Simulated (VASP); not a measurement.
# ZnCd3Se3S (R3m) in VASP: further runs

One crystal, ZnCd3Se3S, is run at these levels: PBE; tasks: single point.

Program: VASP 6.6.1. These are calculated values, not measurements. Logs are shortened: lines on timing, memory, paths and dates and some standing lists are left out, and cuts for length are marked.

**1. Starting point**

Symmetry: R3m, No. 160, trigonal system. Conventional cell: a = 8.525 Å, b = 8.525 Å, c = 10.390 Å, α = 90.00°, β = 90.00°, γ = 120.00°. Zn (site symmetry 3m) has 1 S at 2.39 Å and 3 Se at 2.51 Å as nearest neighbours. Cd (site symmetry m) is surrounded by 1 S at 2.59 Å and 3 Se at 2.67 to 2.68 Å. Se (site symmetry m) is surrounded by 1 Zn at 2.51 Å and 3 Cd at 2.67 to 2.68 Å. S (site symmetry 3m) is surrounded by 1 Zn at 2.39 Å and 3 Cd at 2.59 Å.

The cell was built by a generator and needn't be a form met in nature.

**2. Single point, PBE**

Input file INCAR:

```
SYSTEM = ZnCd3Se3S
  PREC = Normal
  ENCUT = 520
  EDIFF = 1E-5
  ISMEAR = 0
  SIGMA = 0.05
  LREAL = Auto
  LASPH = .TRUE.
  NELM = 80
  ALGO = Fast
  ISIF = 2
  LWAVE = .FALSE.
  LCHARG = .FALSE.
  GGA = PE
  NBANDS = 46
```

Input file KPOINTS:

```
regular mesh
0
G
  3 3 3
  0 0 0
```

Input file POSCAR:

```
ZnCd3Se3S
1.0
    4.2626510000      2.4610430000      3.4633300000
   -4.2626510000      2.4610430000      3.4633300000
    0.0000000000     -4.9220850000      3.4633300000
Zn Cd Se S
1 3 3 1
Direct
    0.9918050000      0.9918050000      0.9918050000
    0.5064320000      0.9962020000      0.5064320000
    0.9962020000      0.5064320000      0.5064320000
    0.5064320000      0.5064320000      0.9962020000
    0.2372310000      0.7625000000      0.2372310000
    0.7625000000      0.2372310000      0.2372310000
    0.2372310000      0.2372310000      0.7625000000
    0.7616920000      0.7616920000      0.7616920000
```

Potentials or basis: VASP PAW PBE potentials, release 64 (Zn, Cd, Se, S).

On the command line:

```console
$ cat potpaw_PBE.64/Zn/POTCAR potpaw_PBE.64/Cd/POTCAR potpaw_PBE.64/Se/POTCAR potpaw_PBE.64/S/POTCAR > POTCAR
$ mpirun -np 1 vasp_std > vasp.out
```

OUTCAR:

```text
SYSTEM = ZnCd3Se3S
   PREC = Normal
   ENCUT = 520
   EDIFF = 1E-5
   ISMEAR = 0
   LREAL = Auto
   LASPH = .TRUE.
   NELM = 80
   ISIF = 2
   GGA = PE

 ion  position               nearest neighbor table
   1  0.992  0.992  0.992-   8 2.39   6 2.51   5 2.51   7 2.51
   2  0.506  0.996  0.506-   8 2.59   7 2.67   6 2.67   5 2.68
   3  0.996  0.506  0.506-   8 2.59   7 2.67   5 2.67   6 2.68
   4  0.506  0.506  0.996-   8 2.59   6 2.67   5 2.67   7 2.68
   5  0.237  0.763  0.237-   1 2.51   4 2.67   3 2.67   2 2.68
   6  0.763  0.237  0.237-   1 2.51   4 2.67   2 2.67   3 2.68
   7  0.237  0.237  0.763-   1 2.51   2 2.67   3 2.67   4 2.68
   8  0.762  0.762  0.762-   1 2.39   2 2.59   3 2.59   4 2.59

  LATTYP: Found a trigonal (rhomboedric) cell.
 ALAT       =     6.0184367476
 COS(alpha) =    -0.0032799841

  Lattice vectors:

 A1 = (   4.2626510000,   2.4610430000,   3.4633300000)
 A2 = (  -4.2626510000,   2.4610430000,   3.4633300000)
 A3 = (   0.0000000000,  -4.9220850000,   3.4633300000)

Analysis of symmetry for initial positions (statically):
=====================================================================
 Subroutine PRICEL returns:
 Original cell was already a primitive cell.

 Routine SETGRP: Setting up the symmetry group for a
 trigonal (rhombohedral) supercell.

 Subroutine GETGRP returns: Found  6 space group operations
 (whereof  6 operations were pure point group operations)
 out of a pool of 12 trial point group operations.

The static configuration has the point symmetry C_3v.

Analysis of symmetry for dynamics (positions and initial velocities):
=====================================================================
 Subroutine PRICEL returns:
 Original cell was already a primitive cell.

 Routine SETGRP: Setting up the symmetry group for a
 trigonal (rhombohedral) supercell.

 Subroutine GETGRP returns: Found  6 space group operations
 (whereof  6 operations were pure point group operations)
 out of a pool of 12 trial point group operations.

The dynamic configuration has the point symmetry C_3v.

 Subroutine INISYM returns: Found  6 space group operations
 (whereof  6 operations are pure point group operations),
 and found     1 'primitive' translations

----------------------------------------------------------------------------------------

                                     Primitive cell

  volume of cell :     217.9938

  direct lattice vectors                    reciprocal lattice vectors
     4.262651000  2.461043000  3.463330000     0.117297897  0.067721974  0.096246477
    -4.262651000  2.461043000  3.463330000    -0.117297897  0.067721974  0.096246477
     0.000000000 -4.922085000  3.463330000     0.000000000 -0.135443947  0.096246496

  length of vectors
     6.018436748  6.018436748  6.018436295     0.166157897  0.166157897  0.166157910

  position of ions in fractional coordinates (direct lattice)
     0.991805000  0.991805000  0.991805000
     0.506432000  0.996202000  0.506432000
     0.996202000  0.506432000  0.506432000
     0.506432000  0.506432000  0.996202000
     0.237231000  0.762500000  0.237231000
     0.762500000  0.237231000  0.237231000
     0.237231000  0.237231000  0.762500000
     0.761692000  0.761692000  0.761692000

  ion indices of the primitive-cell ions
   primitive index   ion index
                 1           1
                 2           2
                 3           3
                 4           4
                 5           5
                 6           6
                 7           7
                 8           8

----------------------------------------------------------------------------------------

 KPOINTS: regular mesh

Automatic generation of k-mesh.
 Grid dimensions read from file:
 generate k-points for:    3    3    3

 Generating k-lattice:

  Cartesian coordinates                     Fractional coordinates (reciprocal lattice)
     0.039099299  0.022573991  0.032082159     0.333333333  0.000000000 -0.000000000
    -0.039099299  0.022573991  0.032082159     0.000000000  0.333333333 -0.000000000
     0.000000000 -0.045147982  0.032082165    -0.000000000 -0.000000000  0.333333333

  Length of vectors
     0.055385966  0.055385966  0.055385970

  Shift w.r.t. Gamma in fractional coordinates (k-lattice)
     0.000000000  0.000000000  0.000000000

 Subroutine IBZKPT returns following result:
 ===========================================

 Found      6 irreducible k-points:

 Following reciprocal coordinates:
            Coordinates               Weight
  0.000000  0.000000  0.000000      1.000000
  0.333333 -0.000000 -0.000000      6.000000
  0.333333  0.333333 -0.000000      6.000000
 -0.333333  0.333333  0.000000      6.000000
  0.333333  0.333333  0.333333      2.000000
 -0.333333  0.333333  0.333333      6.000000
   k-points           NKPTS =      6   k-points in BZ     NKDIM =      6   number of bands    NBANDS=     46
   number of dos      NEDOS =    301   number of ions     NIONS =      8
   total plane-waves  NPLWV =  46656
   dimension x,y,z NGX =    36 NGY =   36 NGZ =   36
   dimension x,y,z NGXF=    72 NGYF=   72 NGZF=   72
   ions per type =               1   3   3   1
   NGX,Y,Z   is equivalent  to a cutoff of   9.94,  9.94,  9.94 a.u.
   NGXF,Y,Z  is equivalent  to a cutoff of  19.89, 19.89, 19.89 a.u.
 SYSTEM =  ZnCd3Se3S
   PREC   = normal    normal or accurate (medium, high low for compatibility)
   ISTART =      0    job   : 0-new  1-cont  2-samecut
   ICHARG =      2    charge: 1-file 2-atom 10-const
   ISPIN  =      1    spin polarized calculation?
   LNONCOLLINEAR =      F non collinear calculations
   LSORBIT =      F    spin-orbit coupling
   LASPH  =      T    aspherical Exc in radial PAW
   ENCUT  =  520.0 eV  38.22 Ry    6.18 a.u.  11.19 11.19 11.19*2*pi/ulx,y,z
   NELM   =     80;   NELMIN=  2; NELMDL= -5     # of ELM steps
   EDIFF  = 0.1E-04   stopping-criterion for ELM
   LREAL  =      T    real-space projection
   EDIFFG = 0.1E-03   stopping-criterion for IOM
   NSW    =      0    number of steps for IOM
   IBRION =     -1    ionic relax: 0-MD 1-quasi-New 2-CG
   NFREE  =      0    steps in history (QN), initial steepest desc. (CG)
   ISIF   =      2    stress and relaxation
   ISYM   =      2    0-nonsym 1-usesym 2-fastsym
   POTIM  = 0.5000    time-step for ionic-motion
   TEBEG  =    0.0;   TEEND  =   0.0 temperature during run
   PSTRESS=    0.0 pullay stress
   NELECT =      72.0000    total number of electrons
   NUPDOWN=      -1.0000    fix difference up-down
   EMIN   =  10.00;   EMAX   =-10.00  energy-range for DOS
   EFERMI =   0.00;   METHOD = LEGACY
   ISMEAR =     0;   SIGMA  =   0.05  broadening in eV -4-tet -1-fermi 0-gaus
   EFERMI_NEDOS =   21; number of points for ismear=-14 and -15
   IALGO  =     68    algorithm
   IMIX   =      4    mixing-type and parameters
     AMIX     =   0.40;   BMIX     =  1.00
     AMIX_MAG =   1.60;   BMIX_MAG =  1.00
  volume/ion in A,a.u.               =      27.25       183.89
  Fermi-wavevector in a.u.,A,eV,Ry     =   1.131630  2.138470 17.423425  1.280586
  Thomas-Fermi vector in A             =   2.268329
   LORBIT       =      0    0 simple, 1 ext, 2 COOP (PROOUT), +10 PAW based schemes
   GGA     = PE    functional components
   LHFCALC =     F    Hartree Fock is set to
   AEXX    =    0.0000 exact exchange contribution
   IVDW    =     0    specifies the selected vdW correction
   LEPSILON=     F    determine dielectric tensor
   LRPA    =     F    only Hartree local field effects (RPA)
 non-spin polarized calculation
 RMM-DIIS sequential band-by-band and
 Gauss-broadening in eV      SIGMA  =   0.05
  energy-cutoff  :      520.00
  volume of cell :      217.99
 maximum number of plane-waves:      5892
   NGX = 23   NGY = 23   NGZ = 23

 number of electron      72.0000057 magnetization

 Free energy of the ion-electron system (eV)
  ---------------------------------------------------
  ext. energy  EPLUGINS =         0.00000000
  ---------------------------------------------------
  free energy    TOTEN  =       -23.08963926 eV

  energy without entropy =      -23.08963926  energy(sigma->0) =      -23.08963926

 E-fermi :   1.0955     XC(G=0):  -8.8301

 val. band max:        0.8229670969   @ k =   0.0000   0.0000   0.0000
 cond. band min:       1.5072271986   @ k =   0.0000   0.0000   0.0000
 fundamental gap:      0.6842601018
 Fermi energy:         1.0954676629

 k-point     1 :       0.0000    0.0000    0.0000
  band No.  band energies     occupation
      1     -11.6206      2.00000
      2     -11.0345      2.00000
      3     -11.0345      2.00000
      4     -11.0224      2.00000
      5      -6.9047      2.00000
      6      -6.9047      2.00000
[... 38 lines left out ...]
     45       6.8660      0.00000
     46       6.9140      0.00000

 k-point     2 :       0.3333   -0.0000   -0.0000
  band No.  band energies     occupation
      1     -11.4892      2.00000
      2     -11.1698      2.00000
      3     -11.0352      2.00000
      4     -11.0264      2.00000
      5      -6.8820      2.00000
      6      -6.8749      2.00000
[... 38 lines left out ...]
     45       7.6938      0.00000
     46       7.7112      0.00000

 k-point     3 :       0.3333    0.3333   -0.0000
  band No.  band energies     occupation
      1     -11.3877      2.00000
      2     -11.1419      2.00000
      3     -11.1304      2.00000
      4     -11.0594      2.00000
      5      -6.8738      2.00000
      6      -6.8646      2.00000
[... 38 lines left out ...]
     45       7.1094      0.00000
     46       7.3613      0.00000

 k-point     4 :      -0.3333    0.3333    0.0000
  band No.  band energies     occupation
      1     -11.3887      2.00000
      2     -11.1518      2.00000
      3     -11.1160      2.00000
      4     -11.0626      2.00000
      5      -6.8698      2.00000
      6      -6.8574      2.00000
[... 38 lines left out ...]
     45       7.1606      0.00000
     46       7.2289      0.00000

 k-point     5 :       0.3333    0.3333    0.3333
  band No.  band energies     occupation
      1     -11.3213      2.00000
      2     -11.1365      2.00000
      3     -11.1260      2.00000
      4     -11.1260      2.00000
      5      -6.8720      2.00000
      6      -6.8720      2.00000
[... 38 lines left out ...]
     45       7.3545      0.00000
     46       7.3692      0.00000

 k-point     6 :      -0.3333    0.3333    0.3333
  band No.  band energies     occupation
      1     -11.3210      2.00000
      2     -11.1566      2.00000
      3     -11.1259      2.00000
      4     -11.1058      2.00000
      5      -6.8714      2.00000
      6      -6.8604      2.00000
[... 38 lines left out ...]
     45       7.4010      0.00000
     46       7.5078      0.00000

------------------------ aborting loop because EDIFF is reached ----------------------------------------

  FORCE on cell =-STRESS in cart. coord.  units (eV):
  Direction    XX          YY          ZZ          XY          YZ          ZX
  --------------------------------------------------------------------------------------
  -------------------------------------------------------------------------------------
  Total       -0.0129724     -0.0129724     -0.0003211      0.0000000     -0.0000000     -0.0000000
  in kB       -0.0953429     -0.0953429     -0.0023597      0.0000000     -0.0000000     -0.0000000
  external PRESSURE =      -0.0643485 kB  Pullay stress =       0.0000000 kB

 VOLUME and BASIS-vectors are now :
 -----------------------------------------------------------------------------
  energy-cutoff  :      520.00
  volume of cell :      217.99
      direct lattice vectors                 reciprocal lattice vectors
     4.262651000  2.461043000  3.463330000     0.117297897  0.067721974  0.096246477
    -4.262651000  2.461043000  3.463330000    -0.117297897  0.067721974  0.096246477
     0.000000000 -4.922085000  3.463330000     0.000000000 -0.135443947  0.096246496

 POSITION                                       TOTAL-FORCE (eV/Angst)
 -----------------------------------------------------------------------------------
      0.00000      0.00000     10.30484         0.000000     -0.000000     -0.003317
     -2.08772      1.20535      6.95806        -0.012660      0.007309     -0.006240
      2.08772      1.20535      6.95806         0.012660      0.007309     -0.006240
      0.00000     -2.41069      6.95806         0.000000     -0.014619     -0.006240
     -2.23904      1.29271      4.28401        -0.019607      0.011320      0.002668
      2.23904      1.29271      4.28401         0.019607      0.011320      0.002668
      0.00000     -2.58542      4.28401         0.000000     -0.022640      0.002668
      0.00000      0.00000      7.91397         0.000000      0.000000      0.014032
 -----------------------------------------------------------------------------------
    total drift:                               -0.000000     -0.000024     -0.032462

  FREE ENERGIE OF THE ION-ELECTRON SYSTEM (eV)
  ---------------------------------------------------
  free  energy   TOTEN  =       -23.0896392578 eV

  energy  without entropy=      -23.0896392578  energy(sigma->0) =      -23.08963926
```

It took 26 s on 1 thread of Intel Xeon 6975P-C (Granite Rapids), shared host; peak memory 0.22 GiB.

What came out:

* Free energy: -23.0896 eV
* Pressure: 0.0 GPa
* Largest force: 0.023 eV/Å
* Band gap on the k mesh: 0.68 eV, direct

Forces on the atoms (eV/Å):
```
Zn   0.000  0.000 -0.003
Cd  -0.013  0.007 -0.006
Cd   0.013  0.007 -0.006
Cd   0.000 -0.015 -0.006
Se  -0.020  0.011  0.003
Se   0.020  0.011  0.003
Se   0.000 -0.023  0.003
S    0.000  0.000  0.014
```

As with any semilocal functional, this PBE gap is likely too small.

[end of part 1 of 2]

Checking the settings:

The output of one of the VASP runs behind these results (ZnCd3Se3S, PBE, 3×3×3 mesh) holds a warning:

```
You have a (more or less) 'small supercell' and for smaller cells
it is recommended to use the reciprocal-space projection scheme!
The real-space optimization is not efficient for small cells and it
is also less accurate ...
Therefore, set LREAL=.FALSE. in the INCAR file.
```

LREAL = Auto evaluates the projectors on a real-space grid. That approximation is meant to save time in large cells, and LREAL = .FALSE. avoids its error.

The run was repeated with this line in the INCAR, and nothing else changed:

```
LREAL = .FALSE.
```

The warning no longer appears.

|  | first run | second run |
| --- | --- | --- |
| energy per atom, σ → 0 (eV) | -2.8862 | -2.8862 |
| pressure (GPa) | -0.01 | 0.02 |
| gap on the k mesh (eV) | 0.68 | 0.68 |
| largest force on an atom (eV/Å) | 0.023 | 0.004 |

Here the changes are small in absolute terms, which could only be known by checking.

Both runs used VASP 6.6.1, the later one in a build with local bug fixes. The second took 31 s on one core of an Intel Xeon 6975P-C, on a shared host.
